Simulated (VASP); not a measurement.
# TlF in VASP: G0W0 quasiparticle levels with HSE06

Aim: the G0W0 quasiparticle levels of TlF with HSE06.

All numbers are computed with VASP 6.6.1; they aren't measurements. Logs are shortened: lines on timing, memory, paths and dates and some standing lists are left out, and cuts for length are marked.

**1. The cell of the first run**

The typed cell holds 2 atoms: a = 3.898 Å, b = 3.898 Å, c = 3.898 Å, α = 60.00°, β = 60.00°, γ = 60.00°.

**2. G0W0 quasiparticle levels, HSE06**

File POSCAR:

```
TlF
1.0
    0.0000000000      2.7563748141      2.7565477204
    2.7560686216      0.0000000000      2.7565477204
    2.7560686216      2.7563748141      0.0000000000
Tl F
1 1
Direct
    0.0000000000      0.0000000000      0.0000000000
    0.5000000000      0.5000000000      0.5000000000
```

File INCAR.step1:

```
  ALGO = Normal
  EDIFF = 1E-5
  ENCUT = 500
  GGA = PE
  ISIF = 2
  ISMEAR = 0
  LASPH = T
  LCHARG = F
  LREAL = F
  LWAVE = T
  NELM = 80
  PREC = Accurate
  SIGMA = 0.02
```

File INCAR.step2:

```
  ALGO = Normal
  EDIFF = 1E-8
  ENCUT = 500
  GGA = PE
  HFSCREEN = 0.2
  ISMEAR = 0
  ISTART = 1
  LASPH = T
  LCHARG = F
  LHFCALC = T
  LREAL = F
  LWAVE = T
  NELM = 80
  PREC = Accurate
  PRECFOCK = Fast
  SIGMA = 0.01
```

File INCAR.step3:

```
  ALGO = Exact
  EDIFF = 1E-8
  ENCUT = 500
  GGA = PE
  HFSCREEN = 0.2
  ISMEAR = 0
  ISTART = 1
  LASPH = T
  LCHARG = F
  LHFCALC = T
  LOPTICS = T
  LREAL = F
  LWAVE = T
  NBANDS = 161
  NELM = 1
  PREC = Accurate
  PRECFOCK = Fast
  SIGMA = 0.01
```

File INCAR.step4:

```
  ALGO = EVGW0
  EDIFF = 1E-8
  ENCUT = 500
  ENCUTGW = 100.0
  GGA = PE
  HFSCREEN = 0.2
  ISMEAR = 0
  ISTART = 1
  LASPH = T
  LCHARG = F
  LHFCALC = T
  LREAL = F
  LWAVE = F
  NBANDS = 161
  NBANDSGW = 19
  NELMGW = 1
  NOMEGA = 48
  PREC = Accurate
  PRECFOCK = Fast
  SIGMA = 0.01
```

File KPOINTS:

```
k-points
0
Gamma
  4 4 4
```

Potentials or basis: VASP PAW PBE potentials, release 64 (Tl_d_GW, F_GW).

On the command line:

```bash
$ cat potpaw_PBE.64/Tl_d_GW/POTCAR potpaw_PBE.64/F_GW/POTCAR > POTCAR
$ cp INCAR.step1 INCAR
$ mpirun -np 1 vasp_std > vasp.out
$ cp INCAR.step2 INCAR
$ mpirun -np 1 vasp_std > vasp.out
$ cp INCAR.step3 INCAR
$ mpirun -np 1 vasp_std > vasp.out
$ cp INCAR.step4 INCAR
$ mpirun -np 1 vasp_std > vasp.out
```

OUTCAR:

```text
EDIFF = 1E-8
   ENCUT = 500
   ENCUTGW = 100.0
   GGA = PE
   HFSCREEN = 0.2
   ISMEAR = 0
   ISTART = 1
   LASPH = T
   LHFCALC = T
   LREAL = F
   NELMGW = 1
   PREC = Accurate
   PRECFOCK = Fast

 ion  position               nearest neighbor table
   1  0.000  0.000  0.000-
   2  0.500  0.500  0.500-

  LATTYP: Found a face centered orthorhombic cell.
 ALAT       =     5.5121372432
 B/A-ratio  =     1.0001110976
 C/A-ratio  =     1.0001738341

  Lattice vectors:

 A1 = (   0.0000000000,   2.7563748141,   2.7565477204)
 A2 = (   2.7560686216,   0.0000000000,   2.7565477204)
 A3 = (   2.7560686216,   2.7563748141,   0.0000000000)

Analysis of symmetry for initial positions (statically):
=====================================================================
 Subroutine PRICEL returns:
 Original cell was already a primitive cell.

 Routine SETGRP: Setting up the symmetry group for a
 face centered orthorhombic supercell.

 Subroutine GETGRP returns: Found  8 space group operations
 (whereof  8 operations were pure point group operations)
 out of a pool of  8 trial point group operations.

The static configuration has the point symmetry D_2h.

Analysis of symmetry for dynamics (positions and initial velocities):
=====================================================================
 Subroutine PRICEL returns:
 Original cell was already a primitive cell.

 Routine SETGRP: Setting up the symmetry group for a
 face centered orthorhombic supercell.

 Subroutine GETGRP returns: Found  8 space group operations
 (whereof  8 operations were pure point group operations)
 out of a pool of  8 trial point group operations.

The dynamic configuration has the point symmetry D_2h.

 Subroutine INISYM returns: Found  8 space group operations
 (whereof  8 operations are pure point group operations),
 and found     1 'primitive' translations

----------------------------------------------------------------------------------------

                                     Primitive cell

  volume of cell :      41.8817

  direct lattice vectors                    reciprocal lattice vectors
     0.000000000  2.756374814  2.756547720    -0.181417834  0.181397681  0.181386303
     2.756068622  0.000000000  2.756547720     0.181417834 -0.181397681  0.181386303
     2.756068622  2.756374814  0.000000000     0.181417834  0.181397681 -0.181386303

  length of vectors
     3.898224910  3.898008412  3.897886140     0.314195067  0.314195067  0.314195067

  position of ions in fractional coordinates (direct lattice)
     0.000000000  0.000000000  0.000000000
     0.500000000  0.500000000  0.500000000

  ion indices of the primitive-cell ions
   primitive index   ion index
                 1           1
                 2           2

----------------------------------------------------------------------------------------

 KPOINTS: k-points

Automatic generation of k-mesh.
 Grid dimensions read from file:
 generate k-points for:    4    4    4

 Generating k-lattice:

  Cartesian coordinates                     Fractional coordinates (reciprocal lattice)
    -0.045354459  0.045349420  0.045346576     0.250000000  0.000000000  0.000000000
     0.045354459 -0.045349420  0.045346576     0.000000000  0.250000000  0.000000000
     0.045354459  0.045349420 -0.045346576     0.000000000  0.000000000  0.250000000

  Length of vectors
     0.078548767  0.078548767  0.078548767

  Shift w.r.t. Gamma in fractional coordinates (k-lattice)
     0.000000000  0.000000000  0.000000000

 Subroutine IBZKPT returns following result:
 ===========================================

 Found     18 irreducible k-points:

 Following reciprocal coordinates:
            Coordinates               Weight
  0.000000  0.000000  0.000000      1.000000
  0.250000  0.000000  0.000000      8.000000
  0.500000  0.000000  0.000000      4.000000
  0.250000  0.250000  0.000000      2.000000
  0.500000  0.250000  0.000000      8.000000
 -0.250000  0.250000 -0.000000      4.000000
[... 10 lines left out ...]
 -0.250000  0.250000  0.500000      2.000000
  0.000000  0.500000  0.500000      1.000000
   k-points           NKPTS =     18   k-points in BZ     NKDIM =     64   number of bands    NBANDS=    161
   number of dos      NEDOS =    301   number of ions     NIONS =      2
   total plane-waves  NPLWV =  21952
   dimension x,y,z NGX =    28 NGY =   28 NGZ =   28
   dimension x,y,z NGXF=    56 NGYF=   56 NGZF=   56
   ions per type =               1   1
   NGX,Y,Z   is equivalent  to a cutoff of  11.94, 11.94, 11.94 a.u.
   NGXF,Y,Z  is equivalent  to a cutoff of  23.88, 23.88, 23.88 a.u.
 SYSTEM =  unknown system
   PREC   = accura    normal or accurate (medium, high low for compatibility)
   ISTART =      1    job   : 0-new  1-cont  2-samecut
   ICHARG =      0    charge: 1-file 2-atom 10-const
   ISPIN  =      1    spin polarized calculation?
   LNONCOLLINEAR =      F non collinear calculations
   LSORBIT =      F    spin-orbit coupling
   LASPH  =      T    aspherical Exc in radial PAW
   ENCUT  =  500.0 eV  36.75 Ry    6.06 a.u.   7.11  7.11  7.11*2*pi/ulx,y,z
   NELM   =     60;   NELMIN=  2; NELMDL=  0     # of ELM steps
   EDIFF  = 0.1E-07   stopping-criterion for ELM
   LREAL  =      F    real-space projection
   EDIFFG = 0.1E-06   stopping-criterion for IOM
   NSW    =      0    number of steps for IOM
   IBRION =     -1    ionic relax: 0-MD 1-quasi-New 2-CG
   NFREE  =      0    steps in history (QN), initial steepest desc. (CG)
   ISIF   =      0    stress and relaxation
   ISYM   =      3    0-nonsym 1-usesym 2-fastsym
   POTIM  = 0.5000    time-step for ionic-motion
   TEBEG  =    0.0;   TEEND  =   0.0 temperature during run
   PSTRESS=    0.0 pullay stress
   NELECT =      22.0000    total number of electrons
   NUPDOWN=      -1.0000    fix difference up-down
   EMIN   =  10.00;   EMAX   =-10.00  energy-range for DOS
   EFERMI =   0.00;   METHOD = LEGACY
   ISMEAR =     0;   SIGMA  =   0.01  broadening in eV -4-tet -1-fermi 0-gaus
   EFERMI_NEDOS =   21; number of points for ismear=-14 and -15
   IALGO  =     38    algorithm
   IMIX   =      1    mixing-type and parameters
     AMIX     =   0.40;   BMIX     =  1.00
     AMIX_MAG =   1.60;   BMIX_MAG =  1.00
  volume/ion in A,a.u.               =      20.94       141.32
  Fermi-wavevector in a.u.,A,eV,Ry     =   1.320914  2.496165 23.739623  1.744813
  Thomas-Fermi vector in A             =   2.450705
   LORBIT       =      0    0 simple, 1 ext, 2 COOP (PROOUT), +10 PAW based schemes
   GGA     = PE    functional components
   LHFCALC =     T    Hartree Fock is set to
   PRECFOCK=fast      Normal, Fast or Accurate (Low or Medium for compatibility)
   ENCUT4O =  -1.0   cutoff for four orbital integrals eV
   NKREDX  =     1    reduce k-point grid by
   NKREDY  =     1    reduce k-point grid by
   NKREDZ  =     1    reduce k-point grid by
   AEXX    =    1.0000 exact exchange contribution
   HFSCREEN=    0.0000 screening length (either q_TF or 0.3 A-1)
   HFSCREENC=   0.2000 screening length for correlation (either q_TF or 0.3 A-1)
   ENCUTFOCK=  -1.0 apply spherical cutoff to Coloumb kernel
   IVDW    =     0    specifies the selected vdW correction
   LEPSILON=     F    determine dielectric tensor
   LRPA    =     F    only Hartree local field effects (RPA)
   LRPAFORCE           =     F    calculate RPA forces
   ENCUTGW             = 100.0    cutoff for response function in eV
   ENCUTGWSOFT         =  80.0    soft cutoff for Coulomb kernel in GW response function in eV
   ENCUTLF             =  -1.0    cutoff for local field effects
   NELMGW              =     1    number of iterations in solving QP/BSE equation
   NELMHF              =     1    number of iterations in the inner HF iteration
   NKREDLFX            =     1    NKREDLFY  =   1   NKREDLFZ  =   1
 non-spin polarized calculation
 Gauss-broadening in eV      SIGMA  =   0.01
  energy-cutoff  :      500.00
  volume of cell :       41.88
 maximum number of plane-waves:      1090
  NGX = 16; NGY = 16; NGZ = 16
 maximum number of plane-waves:       113
 NGX is ok and might be reduce to    14

 QP shifts <psi_nk| G(iteration)W_0 |psi_nk>: iteration 1
 for sc-GW calculations column KS-energies equals QP-energies in previous step
 and V_xc(KS)=  KS-energies - (<T + V_ion + V_H > + <T+V_H+V_ion>^1  + <V_x>^1)

 k-point   1 :       0.0000    0.0000    0.0000
  band No.  KS-energies  QP-energies   sigma(KS)   V_xc(KS)     V^pw_x(r,r')   Z            occupation Imag(sigma)

      1    -129.7290    -138.7985     -28.6322     -17.6466     -34.7199       0.8256       2.0000       1.1154
      2     -23.6256     -25.0151     -28.1421     -26.2889     -36.8946       0.7498       2.0000       1.9276
      3     -10.6720     -12.7326     -20.7055     -18.2669     -23.8578       0.8450       2.0000       0.6514
      4     -10.6720     -12.7326     -20.7055     -18.2669     -23.8578       0.8450       2.0000       0.6514
      5     -10.6720     -12.7326     -20.7055     -18.2669     -23.8578       0.8450       2.0000       0.6514
      6     -10.5588     -12.6175     -20.8522     -18.4176     -24.0685       0.8456       2.0000       0.6617
[... 11 lines left out ...]
     18      14.6139      15.0977      -6.8447      -7.3894      -2.8834       0.8880       0.0000      -0.8071
     19      16.1659      17.0539      -8.3947      -9.3810      -4.2561       0.9003       0.0000      -0.8310

 k-point   2 :       0.2500    0.0000    0.0000
  band No.  KS-energies  QP-energies   sigma(KS)   V_xc(KS)     V^pw_x(r,r')   Z            occupation Imag(sigma)

      1    -129.7290    -138.8108     -28.6323     -17.6467     -34.7198       0.8267       2.0000       1.1150
      2     -23.5861     -24.9735     -28.2291     -26.3798     -36.9911       0.7502       2.0000       1.9171
      3     -10.6918     -12.7480     -20.6444     -18.2112     -23.8067       0.8450       2.0000       0.6622
      4     -10.6738     -12.7244     -20.7380     -18.3099     -23.9548       0.8445       2.0000       0.6768
      5     -10.6738     -12.7244     -20.7380     -18.3099     -23.9548       0.8445       2.0000       0.6768
      6     -10.5592     -12.6129     -20.8456     -18.4168     -24.0442       0.8456       2.0000       0.6598
[... 11 lines left out ...]
     18      17.1184      17.8540      -7.3445      -8.1718      -3.3154       0.8891       0.0000      -0.8717
     19      19.2118      20.1618      -8.5404      -9.6156      -4.3670       0.8835       0.0000      -0.9621
[... 326 lines left out ...]
      1    -129.7290    -138.8473     -28.6321     -17.6465     -34.7197       0.8300       2.0000       1.1141
      2     -23.5423     -24.9381     -28.3217     -26.4747     -37.0882       0.7557       2.0000       1.9057
      3     -10.6358     -12.6910     -20.7038     -18.2726     -23.8599       0.8454       2.0000       0.6539
      4     -10.6358     -12.6910     -20.7038     -18.2726     -23.8599       0.8454       2.0000       0.6539
      5     -10.5985     -12.6384     -20.8382     -18.4245     -24.1187       0.8452       2.0000       0.6971
      6     -10.5189     -12.5705     -20.9373     -18.5119     -24.1655       0.8459       2.0000       0.6620
[... 11 lines left out ...]
     18      18.3798      19.3707      -8.7256      -9.8366      -4.5459       0.8918       0.0000      -0.9182
     19      22.1655      23.1010      -6.7555      -7.7993      -2.5438       0.8962       0.0000      -0.9782

 k-point  18 :       0.0000    0.5000    0.5000
  band No.  KS-energies  QP-energies   sigma(KS)   V_xc(KS)     V^pw_x(r,r')   Z            occupation Imag(sigma)

      1    -129.7290    -138.8214     -28.6320     -17.6469     -34.7197       0.8277       2.0000       1.1140
      2     -23.5527     -24.9423     -28.3043     -26.4567     -37.0678       0.7521       2.0000       1.9076
      3     -10.7850     -12.8462     -20.5522     -18.1105     -23.7025       0.8442       2.0000       0.6605
      4     -10.5368     -12.5862     -20.9341     -18.5102     -24.1667       0.8455       2.0000       0.6643
      5     -10.4721     -12.5292     -20.9342     -18.5041     -24.1499       0.8465       2.0000       0.6575
      6     -10.4550     -12.5091     -20.9196     -18.4941     -24.0706       0.8469       2.0000       0.6387
[... 11 lines left out ...]
     18      22.3173      23.3289      -7.0075      -8.1327      -2.8119       0.8990       0.0000      -1.0203
     19      23.2247      24.4074      -7.5612      -8.8844      -3.2674       0.8939       0.0000      -1.0246
```

Wall time 47 min (1 thread of Intel Xeon Platinum 8488C (Sapphire Rapids), shared host); peak memory 1.1 GiB.

What came out:

```yaml
Quasiparticle_gap: 4.06 eV
Least_direct_quasiparticle_gap: 4.06 eV
Band_gap_of_the_starting_levels_on_the_mesh: 2.89 eV
Least_direct_gap_of_the_starting_levels_on_the_mesh: 2.89 eV
```

Caveat: the k points lie up to 0.49 Å⁻¹ apart; screening cutoff and mesh are small and nothing is extrapolated, so the quasiparticle values aren't converged; spin-orbit coupling is left out, which moves the levels of the heavy elements.

Checking the settings:

The output of the VASP run above holds a warning:

```
Automatic setting of frequency mesh for GW failed. Frequency mesh
properly not suitable for determining QP energies. Consider
increasing number of kpoints.
```

The frequency grid, with NOMEGA = 48 and OMEGAMAX left to VASP, is too coarse for a Kohn–Sham gap of 2.89 eV. The warning speaks of k-points, but it appears when OMEGAMAX/NOMEGA is more than about half the Kohn–Sham gap, and a denser frequency grid ends it on the same k mesh.

So the calculation was run again with these lines in the INCAR, all else as before:

```
NOMEGA = 96
OMEGAMAX = 30
```

The warning no longer appears. A third run, with NOMEGA = 192, tests whether that is enough.

|  | first run | second run | third run |
| --- | --- | --- | --- |
| quasiparticle gap (eV) | 4.06 | 3.50 | 3.48 |

The coarse grid made the gap 0.56 eV wider than the second run's. Refining further moves it by only 0.02 eV, so about 3.48 eV is the value to keep from these settings. The k mesh, the bands and the response cutoff are unchanged, so this says nothing about their convergence.

All runs used VASP 6.6.1, the later ones in a build with local bug fixes that don't change this comparison. The second took 66 min on one core of an Intel Xeon Platinum 8375C, on a shared host.
